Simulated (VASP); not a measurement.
Crystal: MgO.

```xyz
2
Lattice="0.0000 2.1351 2.1351 2.1351 0.0000 2.1351 2.1351 2.1351 0.0000" Properties=species:S:1:pos:R:3 pbc="T T T"
Mg    0.0000    0.0000    0.0000
O     2.1351    2.1351    2.1476
```

This cell differs from its parent crystal: all O atoms moved +0.013 Å, as atom 2 along Cartesian [0 0 1].

Base run:

* Program: VASP 6.6.1
* Functional: LDA
* Potentials or basis: VASP PAW LDA potentials, release 64 (Mg_sv, O)
* Cutoff: 600 eV
* k mesh: 10 × 10 × 10
* Occupations: gaussian, width 0.05 eV
* Spin: no spin polarisation

Its results: band gap on the k mesh 4.29 eV, direct; pressure -11.4 GPa; largest force 0.052 eV/Å.

Question: The run is repeated on the same cell with these changes: potentials or basis from VASP PAW LDA potentials, release 64 (Mg_sv, O) to VASP PAW LDA potentials, release 64 (Mg, O); cutoff from 600 eV to 520 eV; further incar settings from ALGO = Normal; EDIFF = 1e-06; NBANDS = 15 to ALGO = Normal; EDIFF = 1e-07; NBANDS = 11; valence electrons from 16 to 8. What comes out?

Answer: Band gap on the k mesh 4.27 eV, direct; pressure -13.2 GPa; largest force 0.051 eV/Å.

Caveats: the cutoff is under 1.25 times the usual one of these potentials, so pressure, stress and relaxed cells hold a basis-set (Pulay) error (some runs).


A second look at the settings:

A setting needs another look in one of the VASP runs behind these results (MgO, LDA, 10×10×10 mesh, Mg_sv). ENCUT = 600 eV leaves little margin over the default cutoff (ENMAX) of the Mg_sv potential. An incomplete basis shows most in the stress, where it acts as a false pressure (Pulay stress), and so also in a relaxed cell. The usual choice for stresses is about 1.3 times the largest ENMAX.

So the calculation was run again with this line in the INCAR, all else as before:

```
ENCUT = 650
```

|  | first run | second run |
| --- | --- | --- |
| pressure (GPa) | -11.44 | -11.78 |
| gap on the k mesh (eV) | 4.29 | 4.29 |
| largest force on an atom (eV/Å) | 0.052 | 0.052 |

With the change the pressure falls by 0.34 GPa. As far as this setting goes, the second run's values are the better ones. The other settings and the input cell are as before, and weren't tested.

Both runs used VASP 6.6.1, the later one in a build with local bug fixes that don't change this comparison. The second took 32 s on one core of an Intel Xeon Platinum 8375C, on a shared host.

Launch command of the runs: `mpirun -np 1 vasp_std > vasp.out`
